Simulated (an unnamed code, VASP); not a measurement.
# WS2 (Tungstenite) in two plane-wave programs

Wanted: the spread between two codes on one cell, functional and k mesh. The cell is taken from a series of runs on this material, whose earlier steps may have relaxed, scaled, displaced or heated it; both programs get it as it stands.

Program: the unnamed code. Level of theory: plane waves, with VASP 6.6.1 beside it; G0W0 gap at PBE. Results are calculated unless marked as measured.

**1. Set-up**

It takes space group P6_3/mmc (No. 194, hexagonal). The conventional cell has a = 3.154 Å, b = 3.154 Å, c = 12.145 Å, α = 90.00°, β = 90.00°, γ = 120.00°. W has 6 S at 2.41 Å nearest. S has 3 W at 2.41 Å nearest. Farther neighbours and most contacts between anions are not listed.

Structure file:

```cif
data_structure
_symmetry_space_group_name_H-M 'P 1'
_symmetry_Int_Tables_number 1
_cell_length_a 3.1538
_cell_length_b 3.1538
_cell_length_c 12.1447
_cell_angle_alpha 90.000
_cell_angle_beta 90.000
_cell_angle_gamma 120.000
_cell_volume 104.61
loop_
_atom_site_label
_atom_site_type_symbol
_atom_site_fract_x
_atom_site_fract_y
_atom_site_fract_z
_atom_site_occupancy
W1 W 0.33333 0.66667 0.25000 1
W2 W 0.66667 0.33333 0.75000 1
S3 S 0.33333 0.66667 0.62032 1
S4 S 0.66667 0.33333 0.12032 1
S5 S 0.33333 0.66667 0.87968 1
S6 S 0.66667 0.33333 0.37968 1
```

**2. VASP: G0W0 gap, PBE**

Quasiparticle shifts depend on high empty states and on the cores, so they are the hardest test of two PAW sets.

Lines of VASP's logs that name or quote its potential files are left out.

The run reads the wave functions of an earlier VASP run, which isn't shown here.

INCAR reads:

```
SYSTEM = WS2
PREC = Accurate
ENCUT = 340
ISMEAR = 0
SIGMA = 0.01
LREAL = .FALSE.
GGA = PE
NBANDS = 416
LASPH = .TRUE.
ALGO = EVGW0
NELMGW = 1
ENCUTGW = 138
NOMEGA = 64
PRECFOCK = Fast
NBANDSGW = 40
LWAVE = .FALSE.
LCHARG = .FALSE.
```

POSCAR reads:

```
WS2
1.0
    3.1537707027      0.0000000000      0.0000000000
   -1.5768853514      2.7312455463      0.0000000000
    0.0000000000      0.0000000000     12.1446516348
W S
2 4
Direct
    0.3333333333      0.6666666667      0.2500000000
    0.6666666667      0.3333333333      0.7500000000
    0.3333333333      0.6666666667      0.6203178363
    0.6666666667      0.3333333333      0.1203178363
    0.3333333333      0.6666666667      0.8796821637
    0.6666666667      0.3333333333      0.3796821637
```

KPOINTS reads:

```
Automatic mesh
0
Gamma
6 6 2
0 0 0
```

PAW data sets: W_sv_GW and S_GW (PBE family, release 64).

The run is started by

```bash
$ mpirun -np 8 vasp_std
```

Numbers of over 12 decimals in the logs are rounded to 6 here.

The log of the run:

```text
[banner, memory and clock lines left out]
running    8 mpi-ranks, on    1 nodes
 distrk:  each k-point on    8 cores,    1 groups
 distr:  one band on    1 cores,    8 groups

 POSCAR found type information on POSCAR W S
 POSCAR found :  2 types and       6 ions
|                                                                             |
|           W    W    AA    RRRRR   N    N  II  N    N   GGGG   !!!           |
|           W    W   A  A   R    R  NN   N  II  NN   N  G    G  !!!           |
|           W    W  A    A  R    R  N N  N  II  N N  N  G       !!!           |
|           W WW W  AAAAAA  RRRRR   N  N N  II  N  N N  G  GGG   !            |
|           WW  WW  A    A  R   R   N   NN  II  N   NN  G    G                |
|           W    W  A    A  R    R  N    N  II  N    N   GGGG   !!!           |
|                                                                             |
|     For optimal performance we recommend to set                             |
|       NCORE = 2 up to number-of-cores-per-socket                            |
|     NCORE specifies how many cores store one orbital (NPAR=cpu/NCORE).      |
|     This setting can greatly improve the performance of VASP for DFT.       |
|     The default, NCORE=1 might be grossly inefficient on modern             |
|     multi-core architectures or massively parallel machines. Do your [...]  |
|     Unfortunately you need to use the default for GW and RPA                |
|     calculations (for HF NCORE is supported but not extensively tested      |
|     yet).                                                                   |
|                                                                             |

|                                                                             |
|           W    W    AA    RRRRR   N    N  II  N    N   GGGG   !!!           |
|           W    W   A  A   R    R  NN   N  II  NN   N  G    G  !!!           |
|           W    W  A    A  R    R  N N  N  II  N N  N  G       !!!           |
|           W WW W  AAAAAA  RRRRR   N  N N  II  N  N N  G  GGG   !            |
|           WW  WW  A    A  R   R   N   NN  II  N   NN  G    G                |
|           W    W  A    A  R    R  N    N  II  N    N   GGGG   !!!           |
|                                                                             |
|     The default for ENCUTGWSOFT is different in this version of VASP.       |
|     please manually set ENCUTGWSOFT =138 in the INCAR file.                 |
|                                                                             |

 LDA part: xc-table for (Slater+PW92), standard interpolation
 found WAVECAR, reading the header
 POSCAR, INCAR and KPOINTS ok, starting setup
 FFT: planning ... GRIDC
 FFT: planning ... GRID_SOFT
 FFT: planning ... GRID
 reading WAVECAR
 the WAVECAR file was read successfully
 initial charge from wavefunction

 The Fermi energy was updated, please check that it is located mid-gap
 values below the HOMO (VB) or above the LUMO (CB) will cause erroneous energies
 E-fermi :   8.5674

 calculate exact exchange contribution
 the WAVEDER file was read successfully
|                                                                             |
|           W    W    AA    RRRRR   N    N  II  N    N   GGGG   !!!           |
|           W    W   A  A   R    R  NN   N  II  NN   N  G    G  !!!           |
|           W    W  A    A  R    R  N N  N  II  N N  N  G       !!!           |
|           W WW W  AAAAAA  RRRRR   N  N N  II  N  N N  G  GGG   !            |
|           WW  WW  A    A  R   R   N   NN  II  N   NN  G    G                |
|           W    W  A    A  R    R  N    N  II  N    N   GGGG   !!!           |
|                                                                             |
|     Automatic setting of frequency mesh for GW failed. Frequency mesh       |
|     properly not suitable for determining QP energies. Consider             |
|     increasing number of kpoints.                                           |
|                                                                             |

energies w=
    0.000    0.000    0.817    0.000    1.632    0.000    2.443    0.000
    3.249    0.000    4.049    0.000    4.840    0.000    5.623    0.000
    6.396    0.000    7.159    0.000    7.911    0.000    8.653    0.000
    9.385    0.000   10.108    0.000   10.821    0.000   11.526    0.000
   12.223    0.000   12.914    0.000   13.600    0.000   14.282    0.000
   14.960    0.000   15.638    0.000   16.315    0.000   16.993    0.000
   17.675    0.000   18.361    0.000   19.054    0.000   19.755    0.000
   20.467    0.000   21.192    0.000   21.931    0.000   22.688    0.000
   23.466    0.000   24.267    0.000   25.096    0.000   25.955    0.000
   26.849    0.000   27.784    0.000   28.764    0.000   29.796    0.000
   30.887    0.000   32.047    0.000   33.283    0.000   34.608    0.000
   36.036    0.000   37.583    0.000   39.267    0.000   41.113    0.000
   43.149    0.000   45.411    0.000   47.943    0.000   50.802    0.000
   54.058    0.000   57.806    0.000   62.170    0.000   67.321    0.000
   73.494    0.000   81.027    0.000   90.424    0.000  102.466    0.000
  118.439    0.000  140.614    0.000  173.418    0.000  226.787    0.000
 responsefunction array rank=     416
 LDA part: xc-table for (Slater+PW92), standard interpolation

 allocating   8 responsefunctions rank=   416
 shmem allocating  64 responsefunctions rank=   416
 response function shared by NCSHMEM nodes    1
 Doing            8  frequencies on each core in blocks of           64
NQ=   1    0.0000    0.0000    0.0000,
|.........|.........|.........|.........|.........|.........|.........|.........
 performed       1926000 updates of chi_q(r,r)
 total number of BLAS operations       1791.73 Gflops
NQ=   2    0.1667   -0.0000    0.0000,
|.........|.........|.........|.........|.........|.........|.........|.........
 performed       5382000 updates of chi_q(r,r)
 total number of BLAS operations       5680.81 Gflops
NQ=   3    0.3333   -0.0000    0.0000,
|.........|.........|.........|.........|.........|.........|.........|.........
 performed       8838000 updates of chi_q(r,r)
 total number of BLAS operations       9822.78 Gflops
NQ=   4    0.5000   -0.0000    0.0000,
|.........|.........|.........|.........|.........|.........|.........|.........
 performed      11429000 updates of chi_q(r,r)
 total number of BLAS operations      13041.35 Gflops
NQ=   5    0.1667    0.1667    0.0000,
|.........|.........|.........|.........|.........|.........|.........|.........
 performed      14885000 updates of chi_q(r,r)
 total number of BLAS operations      17183.32 Gflops
NQ=   6    0.3333    0.1667    0.0000,
|.........|.........|.........|.........|.........|.........|.........|.........
 performed      18741000 updates of chi_q(r,r)
 total number of BLAS operations      21899.78 Gflops
NQ=   7    0.3333    0.3333    0.0000,
|.........|.........|.........|.........|.........|.........|.........|.........
 performed      20999000 updates of chi_q(r,r)
 total number of BLAS operations      24952.36 Gflops
NQ=   8    0.0000    0.0000    0.5000,
|.........|.........|.........|.........|.........|.........|.........|.........
 performed      22925000 updates of chi_q(r,r)
 total number of BLAS operations      26818.41 Gflops
NQ=   9    0.1667   -0.0000    0.5000,
|.........|.........|.........|.........|.........|.........|.........|.........
 performed      26381000 updates of chi_q(r,r)
 total number of BLAS operations      30728.26 Gflops
NQ=  10    0.3333   -0.0000    0.5000,
|.........|.........|.........|.........|.........|.........|.........|.........
 performed      29837000 updates of chi_q(r,r)
 total number of BLAS operations      34763.88 Gflops
NQ=  11    0.5000   -0.0000    0.5000,
|.........|.........|.........|.........|.........|.........|.........|.........
 performed      32428000 updates of chi_q(r,r)
 total number of BLAS operations      37821.15 Gflops
NQ=  12    0.1667    0.1667    0.5000,
|.........|.........|.........|.........|.........|.........|.........|.........
 performed      35884000 updates of chi_q(r,r)
 total number of BLAS operations      41941.74 Gflops
NQ=  13    0.3333    0.1667    0.5000,
|.........|.........|.........|.........|.........|.........|.........|.........
 performed      39740000 updates of chi_q(r,r)
 total number of BLAS operations      46586.11 Gflops
NQ=  14    0.3333    0.3333    0.5000,
|.........|.........|.........|.........|.........|.........|.........|.........
 performed      41998000 updates of chi_q(r,r)
 total number of BLAS operations      49250.79 Gflops
 resolving degeneracies of screened two electron integrals

 calculate QP shifts <psi_nk| G(iteration)W_0 |psi_nk>: iteration 1
 entering main loop
```

OUTCAR, selected parts (step 2):

```text
ion  position               nearest neighbor table
   1  0.333  0.667  0.250-   4 2.41   6 2.41   4 2.41   6 2.41   4 2.41   6 2.41
   2  0.667  0.333  0.750-   3 2.41   5 2.41   3 2.41   5 2.41   3 2.41   5 2.41
   3  0.333  0.667  0.620-   2 2.41   2 2.41   2 2.41
   4  0.667  0.333  0.120-   1 2.41   1 2.41   1 2.41
   5  0.333  0.667  0.880-   2 2.41   2 2.41   2 2.41
   6  0.667  0.333  0.380-   1 2.41   1 2.41   1 2.41

  LATTYP: Found a hexagonal cell.
 ALAT       =     3.1537707027
 C/A-ratio  =     3.8508353269

 Subroutine GETGRP returns: Found 24 space group operations
 (whereof 12 operations were pure point group operations)

The static configuration has the point symmetry D_3d.
 The point group associated with its full space group is D_6h.

 Found     14 irreducible k-points:

   k-points           NKPTS =     14   k-points in BZ     NKDIM =     72   number of bands    NBANDS=    416

   dimension x,y,z NGX =    20 NGY =   20 NGZ =   80
   dimension x,y,z NGXF=    40 NGYF=   40 NGZF=  160

   ENCUT  =  340.0 eV  24.99 Ry    5.00 a.u.   4.74  4.74 18.26*2*pi/ulx,y,z

   NELECT =      52.0000    total number of electrons

  energy-cutoff  :      340.00
  volume of cell :      104.61
      direct lattice vectors                 reciprocal lattice vectors
     3.153770703  0.000000000  0.000000000     0.317080756  0.183066660  0.000000000
    -1.576885351  2.731245546  0.000000000     0.000000000  0.366133320  0.000000000
     0.000000000  0.000000000 12.144651635     0.000000000  0.000000000  0.082340773

 k-points in reciprocal lattice and weights: Automatic mesh
   0.00000000  0.00000000  0.00000000       0.014
   0.16666667 -0.00000000  0.00000000       0.083
   0.33333333 -0.00000000  0.00000000       0.083
   0.50000000 -0.00000000  0.00000000       0.042
   0.16666667  0.16666667  0.00000000       0.083
   0.33333333  0.16666667  0.00000000       0.167
   0.33333333  0.33333333  0.00000000       0.028
   0.00000000  0.00000000  0.50000000       0.014
   0.16666667 -0.00000000  0.50000000       0.083
[...]
0.33333333  0.16666667  0.50000000       0.167
   0.33333333  0.33333333  0.50000000       0.028

 E-fermi :   8.5674

 QP shifts <psi_nk| G(iteration)W_0 |psi_nk>: iteration 1
 for sc-GW calculations column KS-energies equals QP-energies in previous step
 and V_xc(KS)=  KS-energies - (<T + V_ion + V_H > + <T+V_H+V_ion>^1  + <V_x>^1)
 k-point   1 :       0.0000    0.0000    0.0000
  band No.  KS-energies  QP-energies   sigma(KS)   V_xc(KS)     V^pw_x(r,r')   Z            occupation Imag(sigma)
    ...
     23       5.9041       5.5462     -15.6992     -15.2303     -17.1566       0.7634       2.0000       0.1974
     24       6.6989       6.1756     -14.5412     -13.8573     -16.3294       0.7652       2.0000       0.2087
     25       6.8249       6.5320     -14.5435     -14.1616     -15.4626       0.7669       2.0000       0.1691
     26       8.1213       7.9181     -15.5191     -15.2537     -15.9139       0.7655       2.0000       0.1011
     27      10.3717      10.7977     -14.4185     -14.9738     -10.3246       0.7671       0.0000      -0.2510
     28      10.3717      10.7977     -14.4185     -14.9738     -10.3246       0.7671       0.0000      -0.2510
     29      10.3846      10.8021     -14.3192     -14.8631     -10.2110       0.7676       0.0000      -0.2518
     30      10.3846      10.8021     -14.3192     -14.8631     -10.2110       0.7676       0.0000      -0.2518
    ...

 k-point   2 :       0.1667   -0.0000    0.0000
  band No.  KS-energies  QP-energies   sigma(KS)   V_xc(KS)     V^pw_x(r,r')   Z            occupation Imag(sigma)
    ...
     23       5.7499       5.2366     -14.4716     -13.7995     -16.3856       0.7637       2.0000       0.2327
     24       6.6664       6.1574     -14.5196     -13.8530     -16.3211       0.7637       2.0000       0.2081
     25       6.8039       6.5246     -14.8585     -14.4934     -15.8503       0.7649       2.0000       0.1717
     26       7.2246       6.9687     -15.0938     -14.7595     -15.8955       0.7655       2.0000       0.1454
     27       9.6401       9.9322     -13.9530     -14.3331     -10.1550       0.7687       0.0000      -0.2265
     28      10.0355      10.3756     -14.4350     -14.8804     -10.6077       0.7635       0.0000      -0.2427
     29      10.2312      10.6610     -14.3449     -14.9001     -10.1262       0.7741       0.0000      -0.2510
     30      10.3217      10.6824     -14.6797     -15.1538     -10.6881       0.7607       0.0000      -0.2653
    ...

 k-point   3 :       0.3333   -0.0000    0.0000
  band No.  KS-energies  QP-energies   sigma(KS)   V_xc(KS)     V^pw_x(r,r')   Z            occupation Imag(sigma)
    ...
     23       5.8014       5.3357     -14.8857     -14.2741     -16.8003       0.7614       2.0000       0.2342
     24       5.9603       5.5152     -15.0466     -14.4632     -16.8683       0.7630       2.0000       0.2231
     25       6.0087       5.6651     -14.3411     -13.8932     -15.6570       0.7673       2.0000       0.2157
     26       6.3420       6.0204     -14.7160     -14.2964     -15.9687       0.7664       2.0000       0.1985
     27       9.7179      10.0415     -14.2348     -14.6556     -10.2352       0.7689       0.0000      -0.2436
     28       9.9683      10.3770     -15.2726     -15.8095     -11.1483       0.7612       0.0000      -0.2620
     29      10.1643      10.5811     -15.4263     -15.9751     -11.2275       0.7595       0.0000      -0.2749
     30      10.5351      10.9186     -14.8007     -15.3039     -10.5345       0.7621       0.0000      -0.2931
    ...

 k-point   4 :       0.5000   -0.0000    0.0000
  band No.  KS-energies  QP-energies   sigma(KS)   V_xc(KS)     V^pw_x(r,r')   Z            occupation Imag(sigma)
    ...
     23       6.0844       5.5874     -14.5479     -13.8978     -16.4212       0.7645       2.0000       0.2211
     24       6.3352       5.8594     -14.7563     -14.1355     -16.5297       0.7664       2.0000       0.2079
     25       6.3396       5.8963     -13.9015     -13.3284     -15.3022       0.7736       2.0000       0.1976
     26       6.5585       6.1848     -14.4105     -13.9253     -15.6775       0.7703       2.0000       0.1864
     27      10.3929      10.8753     -16.2729     -16.9119     -11.7514       0.7549       0.0000      -0.3090
     28      10.4452      10.9275     -16.2919     -16.9317     -11.7396       0.7540       0.0000      -0.3140
     29      10.6508      11.0444     -14.9101     -15.4271     -10.4138       0.7613       0.0000      -0.3181
     30      10.9853      11.4278     -15.8758     -16.4614     -11.1772       0.7556       0.0000      -0.3556
    ...

[... 4 further parts left out ...]
```

**Going back to the frequency grid**

One thing was left open. The log of VASP's run of step 2 says:

```text
 -----------------------------------------------------------------------------
|                                                                             |
|           W    W    AA    RRRRR   N    N  II  N    N   GGGG   !!!           |
|           W    W   A  A   R    R  NN   N  II  NN   N  G    G  !!!           |
|           W    W  A    A  R    R  N N  N  II  N N  N  G       !!!           |
|           W WW W  AAAAAA  RRRRR   N  N N  II  N  N N  G  GGG   !            |
|           WW  WW  A    A  R   R   N   NN  II  N   NN  G    G                |
|           W    W  A    A  R    R  N    N  II  N    N   GGGG   !!!           |
|                                                                             |
|     Automatic setting of frequency mesh for GW failed. Frequency mesh       |
|     properly not suitable for determining QP energies. Consider             |
|     increasing number of kpoints.                                           |
|                                                                             |
 -----------------------------------------------------------------------------
```

NOMEGA = 64 has to cover frequencies up to 227 eV, and near 10 eV its points are 0.72 eV apart. Its first step, 0.82 eV, is too large beside a starting gap of 0.89 eV. The warning suggests more k points, but the grid itself can be refined on the same mesh. Unless CSHIFT is set, fewer frequencies also mean a wider broadening of the response, and a wide broadening shifts the quasiparticle levels.

The cure is more frequencies, with the end of the grid's dense part (OMEGAMAX) set by hand. CSHIFT is fixed as well, or the broadening would change with every grid. After a fresh ground state and empty bands, the GW step runs with these changes:

```diff
-NOMEGA = 64
+NOMEGA = 384
+MAXMEM = 1400
+OMEGAMAX = 30
+CSHIFT = 0.2
```

MAXMEM only caps each rank's memory. Started by `mpirun -np 16 vasp_std`, it gives these band edges in OUTCAR:

```text
 k-point   1 :       0.0000    0.0000    0.0000
  band No.  KS-energies  QP-energies   sigma(KS)   V_xc(KS)     V^pw_x(r,r')   Z            occupation Imag(sigma)
    ...
     26       8.1213       7.9389     -15.4943     -15.2537     -15.9139       0.7580       2.0000       0.0043
    ...
 k-point   5 :       0.1667    0.1667    0.0000
  band No.  KS-energies  QP-energies   sigma(KS)   V_xc(KS)     V^pw_x(r,r')   Z            occupation Imag(sigma)
    ...
     27       9.0134       9.2023     -13.6993     -13.9451     -10.0187       0.7688       0.0000      -0.0431
```

All runs of the test:

| run | NOMEGA | OMEGAMAX (eV) | CSHIFT (eV) | spacing near 10 eV (eV) | grid warning | gap (eV) |
| --- | --- | --- | --- | --- | --- | --- |
| first run | 64 | default | default | 0.72 | yes | 1.357 |
| the same again | 64 | default | default | 0.72 | yes | 1.357 |
| test | 192 | 30 | 0.4 | 0.30 | no | 1.275 |
| test | 192 | 30 | 0.2 | 0.30 | no | 1.266 |
| rerun | 384 | 30 | 0.2 | 0.15 | no | 1.263 |

Doubling the grid from 192 to 384 points moves the gap by 3 meV, and the warning is gone. Halving the broadening from 0.4 to 0.2 eV moves it by 9 meV. So the frequency integration is now good to about 0.02 eV. The first run was on 8 MPI ranks of Intel Xeon Platinum 8259CL at 2.50GHz (Skylake/Cascade Lake), shared host. The new runs used another build of VASP 6.6.1, on 16 MPI ranks of AMD EPYC (Zen 4) in a virtual machine, shared host.

The quasiparticle gap on this mesh is 1.26 eV, not 1.36 eV: the first grid put it 0.09 eV (7 %) too high. The smallest direct gap goes from 2.39 to 2.31 eV. Any other number that rests on VASP's first quasiparticle levels is still that of the coarse grid. Convergence in the bands, the response cutoff and the k mesh is a separate matter, which this test doesn't settle.

(Continued in part 2 of 2.)

[Lines on the potential files, build, host, timing and source positions are cut from VASP's logs without a mark.]

[Logs are printed without paths, hosts, clocks, repeated set-up lines and the standing remarks that a program may print on its own settings, such as how far it seeks lower states.]

[Hosts, paths, dates, database ids (printed as entryN), source tags and the programs' standing remarks are cut or masked in the printed files.]
